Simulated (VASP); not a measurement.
The system is Si3Ge.

```
Si Ge
1.0
     2.78395    0.00000    0.00000
    -1.39198    2.41097    0.00000
     0.00000    0.00000    9.66511
Si Ge
3 1
Direct
  0.66667 0.33333 0.25000
  0.66667 0.33333 0.75000
  0.33333 0.66667 0.50000
  0.33333 0.66667 0.00000
```

```yaml
Program: VASP 6.6.1
Task: relaxation of cell and atoms
Functional: PBE
Potentials_or_basis: VASP PAW PBE potentials, release 64 (Si, Ge_d)
Cutoff: 500 eV
k_mesh: 6 × 6 × 2
Occupations: gaussian, width 0.1 eV
Spin: no spin polarisation
```

At the start: pressure -0.8 GPa; volume 16.22 Å³/atom.

**Question.** How do energy, volume and symmetry change on relaxing?

**Answer.** Over 13 steps the energy falls by 71.0 meV/atom and the volume is 15.86 Å³/atom (-2.2 %); space group P-6m2 (No. 187, to 0.05 Å).

Step by step:
| step | energy change (eV) | largest force (eV/Å) | pressure (GPa) | volume (Å³) |
| --- | --- | --- | --- | --- |
| 1 | 0.0000 | 0.4892 | -0.77 | 64.87 |
| 2 | -0.1686 | 0.4961 | -0.86 | 64.07 |
| 3 | -0.1614 | 0.4225 | 0.59 | 63.00 |
| 4 | -0.2131 | 0.4817 | -0.60 | 63.57 |
| 5 | -0.2385 | 0.3578 | 0.31 | 62.86 |
| 6 | -0.2540 | 0.1504 | 1.98 | 61.76 |
| 7 | -0.2712 | 0.1497 | 0.74 | 62.65 |
| 8 | -0.2803 | 0.1376 | -0.22 | 63.56 |
| 9 | -0.2806 | 0.0959 | -0.65 | 63.98 |
| 10 | -0.2808 | 0.1142 | -0.48 | 63.80 |
| 11 | -0.2835 | 0.0227 | -0.39 | 63.79 |
| 12 | -0.2836 | 0.0029 | -0.37 | 63.79 |
| 13 | -0.2840 | 0.0017 | 0.03 | 63.44 |

Final structure:
```
Si Ge
1.0
     2.82647    0.00000    0.00000
    -1.41324    2.44780    0.00000
     0.00000    0.00000    9.16981
Si Ge
3 1
Direct
  0.66667 0.33333 0.27039
  0.66667 0.33333 0.72961
  0.33333 0.66667 0.50000
  0.33333 0.66667 0.00000
```

Caveat: the k points lie up to 0.43 Å⁻¹ apart in the final cell.

The PBE cell relaxation behind this (4 atoms in its input) took 2.6 min on one MPI rank of Intel Xeon Platinum 8375C (Ice Lake). Command: `mpirun -np 1 vasp_std > vasp.out`. The host was shared with other jobs.

Follow-up:

The output of the VASP run above holds a warning:

```
Your highest band is occupied at some k-points! Unless you are
performing a calculation for an insulator or semiconductor, without
unoccupied bands, you have included TOO FEW BANDS!! Please increase
the parameter NBANDS in file INCAR to ensure that the highest band
is unoccupied at all k-points. It is always recommended to include
a few unoccupied bands to accelerate the convergence of
molecular-dynamics runs (even for insulators or semiconductors),
since the presence of unoccupied bands improves wavefunction
prediction and helps to suppress 'band-crossings'.
```

With 17 bands the highest one wasn't always empty. A run without an empty band can't tell whether further states should be occupied, and if they should, its results are off.

So the calculation was run again with this line in the INCAR, and nothing else changed:

```
NBANDS = 24
```

The warning no longer appears.

|  | first run | second run |
| --- | --- | --- |
| relaxed volume per atom (Å³) | 15.86 | 15.89 |
| relaxed length of the first cell vector (Å) | 2.826 | 2.829 |
| relaxed length of the third cell vector (Å) | 9.170 | 9.175 |

Here the values hardly move, which could only be known by checking.

Both runs used VASP 6.6.1, the later one in a build with local bug fixes. The second took 69 s on one core of an Intel Xeon 6975P-C, on a shared host.
